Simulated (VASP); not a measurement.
# GaSb4 (P4/mmm) in VASP: a series of runs

The runs below take GaSb4 through relaxation of cell and atoms, single point, with PBE.

Program: VASP 6.6.1. These are calculated values, not measurements. Logs are shortened: lines on timing, memory, paths and dates and some standing lists are left out, and cuts for length are marked.

### Step 1. The cell of the first run

The structure is tetragonal, space group P4/mmm (No. 123). The conventional cell has a = 4.505 Å, b = 4.505 Å, c = 7.831 Å, α = 90.00°, β = 90.00°, γ = 90.00°. Ga (site symmetry 4/mmm) has 8 Sb at 3.11 Å within 4.1 Å. Sb (site symmetry 2mm) has 2 Ga at 3.11 Å and 5 Sb at 3.19 to 3.55 Å within 4.1 Å.

The cell was generated, and may not be a known phase.

### Step 2. Relaxation of cell and atoms, PBE

Contents of INCAR:

```
ALGO = Normal
EDIFF = 1E-6
EDIFFG = -0.04
ENCUT = 600
GGA = PE
IBRION = 2
ISIF = 3
ISMEAR = 0
LASPH = T
LCHARG = F
LREAL = F
LWAVE = F
NELM = 60
NSW = 90
PREC = Accurate
SIGMA = 0.1
```

Contents of KPOINTS:

```
k-points
0
Gamma
  4 4 2
```

Contents of POSCAR:

```
GaSb4
1.0
    4.5053529400      0.0000000000      0.0000000000
    0.0000000000      4.5053529400      0.0000000000
    0.0000000000      0.0000000000      7.8311105700
Ga Sb
1 4
Direct
    0.5000000000      0.5000000000      0.0000000000
    0.0000000000      0.5000000000      0.7268193900
    0.5000000000      0.0000000000      0.7268193900
    0.0000000000      0.5000000000      0.2731806100
    0.5000000000      0.0000000000      0.2731806100
```

Potentials or basis: VASP PAW PBE potentials, release 64 (Ga_d, Sb).

Started as:

```console
$ cat potpaw_PBE.64/Ga_d/POTCAR potpaw_PBE.64/Sb/POTCAR > POTCAR
$ mpirun -np 1 vasp_std > vasp.out
```

OUTCAR:

```text
EDIFF = 1E-6
   EDIFFG = -0.04
   ENCUT = 600
   GGA = PE
   IBRION = 2
   ISIF = 3
   ISMEAR = 0
   LASPH = T
   LREAL = F
   NELM = 60
   NSW = 90
   PREC = Accurate

 ion  position               nearest neighbor table
   1  0.500  0.500  0.000-   2 3.11   3 3.11   4 3.11   5 3.11   3 3.11   5 3.11   2 3.11   4 3.11

   2  0.000  0.500  0.727-   1 3.11   1 3.11   3 3.19   3 3.19   3 3.19   3 3.19   4 3.55
   3  0.500  0.000  0.727-   1 3.11   1 3.11   2 3.19   2 3.19   2 3.19   2 3.19   5 3.55
   4  0.000  0.500  0.273-   1 3.11   1 3.11   5 3.19   5 3.19   5 3.19   5 3.19   2 3.55
   5  0.500  0.000  0.273-   1 3.11   1 3.11   4 3.19   4 3.19   4 3.19   4 3.19   3 3.55

  LATTYP: Found a simple tetragonal cell.
 ALAT       =     4.5053529400
 C/A-ratio  =     1.7381791558

  Lattice vectors:

 A1 = (   4.5053529400,   0.0000000000,   0.0000000000)
 A2 = (   0.0000000000,   4.5053529400,   0.0000000000)
 A3 = (   0.0000000000,   0.0000000000,   7.8311105700)

Analysis of symmetry for initial positions (statically):
=====================================================================
 Subroutine PRICEL returns:
 Original cell was already a primitive cell.

 Routine SETGRP: Setting up the symmetry group for a
 simple tetragonal supercell.

 Subroutine GETGRP returns: Found 16 space group operations
 (whereof 16 operations were pure point group operations)
 out of a pool of 16 trial point group operations.

The static configuration has the point symmetry D_4h.

Analysis of symmetry for dynamics (positions and initial velocities):
=====================================================================
 Subroutine PRICEL returns:
 Original cell was already a primitive cell.

 Routine SETGRP: Setting up the symmetry group for a
 simple tetragonal supercell.

 Subroutine GETGRP returns: Found 16 space group operations
 (whereof 16 operations were pure point group operations)
 out of a pool of 16 trial point group operations.

The dynamic configuration has the point symmetry D_4h.

 Subroutine INISYM returns: Found 16 space group operations
 (whereof 16 operations are pure point group operations),
 and found     1 'primitive' translations

----------------------------------------------------------------------------------------

                                     Primitive cell

  volume of cell :     158.9575

  direct lattice vectors                    reciprocal lattice vectors
     4.505352940  0.000000000  0.000000000     0.221958194  0.000000000  0.000000000
     0.000000000  4.505352940  0.000000000     0.000000000  0.221958194  0.000000000
[... 85 lines left out ...]
   ISYM   =      2    0-nonsym 1-usesym 2-fastsym
   POTIM  = 0.5000    time-step for ionic-motion
   TEBEG  =    0.0;   TEEND  =   0.0 temperature during run
   PSTRESS=    0.0 pullay stress
   NELECT =      33.0000    total number of electrons
   NUPDOWN=      -1.0000    fix difference up-down
   EMIN   =  10.00;   EMAX   =-10.00  energy-range for DOS
   EFERMI =   0.00;   METHOD = LEGACY
   ISMEAR =     0;   SIGMA  =   0.10  broadening in eV -4-tet -1-fermi 0-gaus
   EFERMI_NEDOS =   21; number of points for ismear=-14 and -15
   IALGO  =     38    algorithm
   IMIX   =      4    mixing-type and parameters
     AMIX     =   0.40;   BMIX     =  1.00
     AMIX_MAG =   1.60;   BMIX_MAG =  1.00
  volume/ion in A,a.u.               =      31.79       214.54
  Fermi-wavevector in a.u.,A,eV,Ry     =   0.969362  1.831828 12.784877  0.939662
  Thomas-Fermi vector in A             =   2.099408
   LORBIT       =      0    0 simple, 1 ext, 2 COOP (PROOUT), +10 PAW based schemes
   GGA     = PE    functional components
   LHFCALC =     F    Hartree Fock is set to
   AEXX    =    0.0000 exact exchange contribution
   IVDW    =     0    specifies the selected vdW correction
   LEPSILON=     F    determine dielectric tensor
   LRPA    =     F    only Hartree local field effects (RPA)
 conjugate gradient relaxation of ions
 non-spin polarized calculation
 Gauss-broadening in eV      SIGMA  =   0.10
  energy-cutoff  :      600.00
  volume of cell :      158.96
 maximum number of plane-waves:      5336
 NGX is ok and might be reduce to    36
   NGX = 17   NGY = 17   NGZ = 31

--------------------------------------- Ionic step        1  -------------------------------------------

 number of electron      32.9999998 magnetization

 Free energy of the ion-electron system (eV)
  ---------------------------------------------------
  ext. energy  EPLUGINS =         0.00000000
  ---------------------------------------------------
  free energy    TOTEN  =       -18.46829651 eV

  energy without entropy =      -18.44113908  energy(sigma->0) =      -18.45471780

------------------------ aborting loop because EDIFF is reached ----------------------------------------

  FORCE on cell =-STRESS in cart. coord.  units (eV):
  Direction    XX          YY          ZZ          XY          YZ          ZX
  --------------------------------------------------------------------------------------
  -------------------------------------------------------------------------------------
  Total       -2.7093545     -2.7093545     -4.4865907      0.0000000      0.0000000     -0.0000000
  in kB      -27.3083475    -27.3083475    -45.2216117      0.0000000      0.0000000     -0.0000000
  external PRESSURE =     -33.2794356 kB  Pullay stress =       0.0000000 kB
[... 98 lines left out ...]
  FREE ENERGIE OF THE ION-ELECTRON SYSTEM (eV)
  ---------------------------------------------------
  free  energy   TOTEN  =       -18.6507346617 eV

  energy  without entropy=      -18.6237741892  energy(sigma->0) =      -18.63725443

[... ionic steps 4 to 12 ...]

--------------------------------------- Ionic step       13  -------------------------------------------

 number of electron      32.9999998 magnetization

------------------------ aborting loop because EDIFF is reached ----------------------------------------
[... 73 lines left out ...]
--------------------------------------- Ionic step       15  -------------------------------------------

 number of electron      33.0000000 magnetization

 Free energy of the ion-electron system (eV)
  ---------------------------------------------------
  ext. energy  EPLUGINS =         0.00000000
  ---------------------------------------------------
  free energy    TOTEN  =       -18.99224033 eV

  energy without entropy =      -18.98057964  energy(sigma->0) =      -18.98640999

 E-fermi :   6.2582     XC(G=0):  -9.4656

 val. band max:        6.1219288752   @ k =   0.5000   0.0000   0.5000
 cond. band min:       6.2623719318   @ k =   0.5000   0.0000   0.5000
 fundamental gap:      0.1404430566
 Fermi energy:         6.2582094423

 k-point     1 :       0.0000    0.0000    0.0000
  band No.  band energies     occupation
      1      -8.5268      2.00000
      2      -8.5268      2.00000
      3      -8.5256      2.00000
      4      -8.5177      2.00000
      5      -8.5030      2.00000
      6      -5.8764      2.00000
[... 297 lines left out ...]
  FREE ENERGIE OF THE ION-ELECTRON SYSTEM (eV)
  ---------------------------------------------------
  free  energy   TOTEN  =       -18.9922403349 eV

  energy  without entropy=      -18.9805796369  energy(sigma->0) =      -18.98640999

 reached required accuracy - stopping structural energy minimisation
```

CONTCAR:

```text
GaSb4
   1.00000000000000
     4.4835299920952867   -0.0000000000000000   -0.0000000000000000
    -0.0000000000000000    4.4835299920952867    0.0000000000000000
    -0.0000000000000000    0.0000000000000000    7.3492369041349477
  Ga              Sb
     1     4
Direct
     0.5000000000000000    0.5000000000000000    0.0000000000000000
     0.0000000000000000    0.5000000000000000    0.7045233940577463
     0.5000000000000000    0.0000000000000000    0.7045233940577463
     0.0000000000000000    0.5000000000000000    0.2954766059422537
     0.5000000000000000    0.0000000000000000    0.2954766059422537

  0.00000000E+00  0.00000000E+00  0.00000000E+00
  0.00000000E+00  0.00000000E+00  0.00000000E+00
  0.00000000E+00  0.00000000E+00  0.00000000E+00
  0.00000000E+00  0.00000000E+00  0.00000000E+00
  0.00000000E+00  0.00000000E+00  0.00000000E+00
```

It took 3.2 min on 1 thread of Intel Xeon 6975P-C (Granite Rapids), shared host; peak memory 0.31 GiB.

Results:

| Item | Value |
| --- | --- |
| Free energy | -18.9922 eV |
| Relaxed volume | 29.55 Å³/atom |
| Relaxed cell | a = 4.484 Å, b = 4.484 Å, c = 7.349 Å, α = 90.00°, β = 90.00°, γ = 90.00° |
| Space group after relaxing (to 0.1 Å) | P4/mmm (No. 123) |
| Energy gained by relaxing | 104.8 meV/atom |
| Ionic steps | 15 |
| Pressure after relaxing | 0.1 GPa |
| Largest force after relaxing | 0.013 eV/Å |
| Band gap on the k mesh | zero (an odd number of electrons rules out a gap without spin polarisation) |

Forces on the atoms (eV/Å):
```
Ga   0.000  0.000  0.000
Sb   0.000  0.000 -0.013
Sb   0.000  0.000 -0.013
Sb   0.000  0.000  0.013
Sb   0.000  0.000  0.013
```

Step by step:
```csv
step,energy change (eV),largest force (eV/Å),pressure (GPa),volume (Å³)
1,0.0000,0.2238,-3.33,158.96
2,-0.1824,0.3204,0.59,144.23
3,-0.1824,0.3175,0.51,144.47
4,-0.2805,0.5551,0.55,143.58
5,-0.3837,0.5242,1.03,142.17
6,-0.3985,0.4875,1.43,141.54
7,-0.4458,0.2897,0.55,144.54
8,-0.4521,0.1899,0.22,146.03
9,-0.4832,0.1741,-0.20,147.35
10,-0.5066,0.1381,-0.93,150.02
11,-0.5083,0.1365,-1.06,150.69
12,-0.5220,0.0257,0.30,147.02
13,-0.5233,0.0490,0.00,147.80
14,-0.5233,0.0508,-0.04,147.86
15,-0.5239,0.0130,0.06,147.73
```

Final structure:
```
Ga Sb
1.0
     4.48353    0.00000    0.00000
     0.00000    4.48353    0.00000
     0.00000    0.00000    7.34924
Ga Sb
1 4
Direct
  0.50000 0.50000 0.00000
  0.00000 0.50000 0.70452
  0.50000 0.00000 0.70452
  0.00000 0.50000 0.29548
  0.50000 0.00000 0.29548
```

Caveat: the k points lie up to 0.43 Å⁻¹ apart in the final cell, too coarse for converged energies and pressures of a metal; the highest band isn't always empty, so the run may have too few bands; spin-orbit coupling is left out, which moves the levels of the heavy elements; an odd number of electrons without spin polarisation forces a metal; a magnetic or distorted state may lie lower.

### Step 3. Single point, PBE

This run uses another cell than the first one, of 29.96 Å³/atom.

Contents of INCAR:

```
SYSTEM = GaSb4
ALGO = Normal
EDIFF = 1E-6
ENCUT = 520
GGA = PE
ISIF = 2
ISMEAR = 0
LASPH = .TRUE.
LCHARG = .FALSE.
LREAL = .FALSE.
LWAVE = .FALSE.
NBANDS = 24
NELM = 80
PREC = Accurate
SIGMA = 0.1
```

Contents of KPOINTS:

```
k-points
0
G
  8 8 6
  0 0 0
```

Contents of POSCAR:

```
GaSb4
1.0
    4.5353712370      0.0000000000      0.0000000000
    0.0000000000      4.5353712370      0.0000000000
    0.0000000000      0.0000000000      7.2814646865
Ga Sb
1 4
Direct
    0.5000000000      0.5000000000      0.0000000000
    0.0000000000      0.5000000000      0.7024098185
    0.5000000000      0.0000000000      0.7024098185
    0.0000000000      0.5000000000      0.2975901815
    0.5000000000      0.0000000000      0.2975901815
```

Potentials or basis: VASP PAW PBE potentials, release 64 (Ga_d, Sb).

Started as:

```console
$ cat potpaw_PBE.64/Ga_d/POTCAR potpaw_PBE.64/Sb/POTCAR > POTCAR
$ mpirun -np 1 vasp_std > vasp.out
```

OUTCAR:

```text
SYSTEM = GaSb4
   EDIFF = 1E-6
   ENCUT = 520
   GGA = PE
   ISIF = 2
   ISMEAR = 0
   LASPH = .TRUE.
   LREAL = .FALSE.
   NELM = 80
   PREC = Accurate

 ion  position               nearest neighbor table
   1  0.500  0.500  0.000-   2 3.14   3 3.14   4 3.14   5 3.14   3 3.14   5 3.14   2 3.14   4 3.14

   2  0.000  0.500  0.702-   4 2.95   1 3.14   1 3.14   3 3.21   3 3.21   3 3.21   3 3.21
   3  0.500  0.000  0.702-   5 2.95   1 3.14   1 3.14   2 3.21   2 3.21   2 3.21   2 3.21
[... 856 lines left out ...]
  -------------------------------------------------------------------------------------
  Total       -0.0479659     -0.0479659      0.0058094      0.0000000      0.0000000      0.0000000
  in kB       -0.5130961     -0.5130961      0.0621434      0.0000000      0.0000000      0.0000000
  external PRESSURE =      -0.3213496 kB  Pullay stress =       0.0000000 kB

 VOLUME and BASIS-vectors are now :
 -----------------------------------------------------------------------------
  energy-cutoff  :      520.00
  volume of cell :      149.78
      direct lattice vectors                 reciprocal lattice vectors
     4.535371237  0.000000000  0.000000000     0.220489117  0.000000000  0.000000000
     0.000000000  4.535371237  0.000000000     0.000000000  0.220489117  0.000000000
     0.000000000  0.000000000  7.281464686     0.000000000  0.000000000  0.137335006

 POSITION                                       TOTAL-FORCE (eV/Angst)
 -----------------------------------------------------------------------------------
      2.26769      2.26769      0.00000         0.000000      0.000000      0.000000
      0.00000      2.26769      5.11457        -0.000000     -0.000000      0.012405
      2.26769      0.00000      5.11457         0.000000      0.000000      0.012405
      0.00000      2.26769      2.16689         0.000000     -0.000000     -0.012405
      2.26769      0.00000      2.16689         0.000000      0.000000     -0.012405
 -----------------------------------------------------------------------------------
    total drift:                                0.000000      0.000000      0.000000

  FREE ENERGIE OF THE ION-ELECTRON SYSTEM (eV)
  ---------------------------------------------------
  free  energy   TOTEN  =       -18.8727550538 eV

  energy  without entropy=      -18.8608604477  energy(sigma->0) =      -18.86680775
```

Wall time 87 s (1 thread of Intel Xeon 6975P-C (Granite Rapids), shared host); peak memory 0.37 GiB.

Results:

* Free energy: -18.8728 eV
* Pressure: 0.0 GPa
* Largest force: 0.012 eV/Å
* Band gap on the k mesh: zero (an odd number of electrons rules out a gap without spin polarisation)

Forces on the atoms (eV/Å):
```
Ga   0.000  0.000  0.000
Sb   0.000  0.000  0.012
Sb   0.000  0.000  0.012
Sb   0.000  0.000 -0.012
Sb   0.000  0.000 -0.012
```

Caveat: spin-orbit coupling is left out, which moves the levels of the heavy elements; an odd number of electrons without spin polarisation forces a metal; a magnetic or distorted state may lie lower.

The gap in the log of VASP goes by the Fermi energy; the results here count the filled bands.

Checking the settings:

There is a warning in the output of one of the VASP runs behind these results (GaSb4, PBE, 4×4×2 mesh):

```
Your highest band is occupied at some k-points! Unless you are
performing a calculation for an insulator or semiconductor, without
unoccupied bands, you have included TOO FEW BANDS!! Please increase
the parameter NBANDS in file INCAR to ensure that the highest band
is unoccupied at all k-points. It is always recommended to include
a few unoccupied bands to accelerate the convergence of
molecular-dynamics runs (even for insulators or semiconductors),
since the presence of unoccupied bands improves wavefunction
prediction and helps to suppress 'band-crossings'.
```

With 20 bands the highest one wasn't always empty. A run without an empty band can't tell whether further states should be occupied, and if they should, its results are off.

The run was repeated with this line in the INCAR, all else as before:

```
NBANDS = 28
```

The warning no longer appears.

|  | first run | second run |
| --- | --- | --- |
| energy per atom, σ → 0 (eV) | -3.7973 | -3.7972 |
| relaxed volume per atom (Å³) | 29.55 | 29.44 |
| relaxed length of the first cell vector (Å) | 4.484 | 4.479 |
| relaxed length of the third cell vector (Å) | 7.349 | 7.339 |

Here the values hardly move, which could only be known by checking.

Both runs used VASP 6.6.1, the later one in a build with local bug fixes. The second took 246 s on one core of an Intel Xeon 6975P-C, on a shared host.
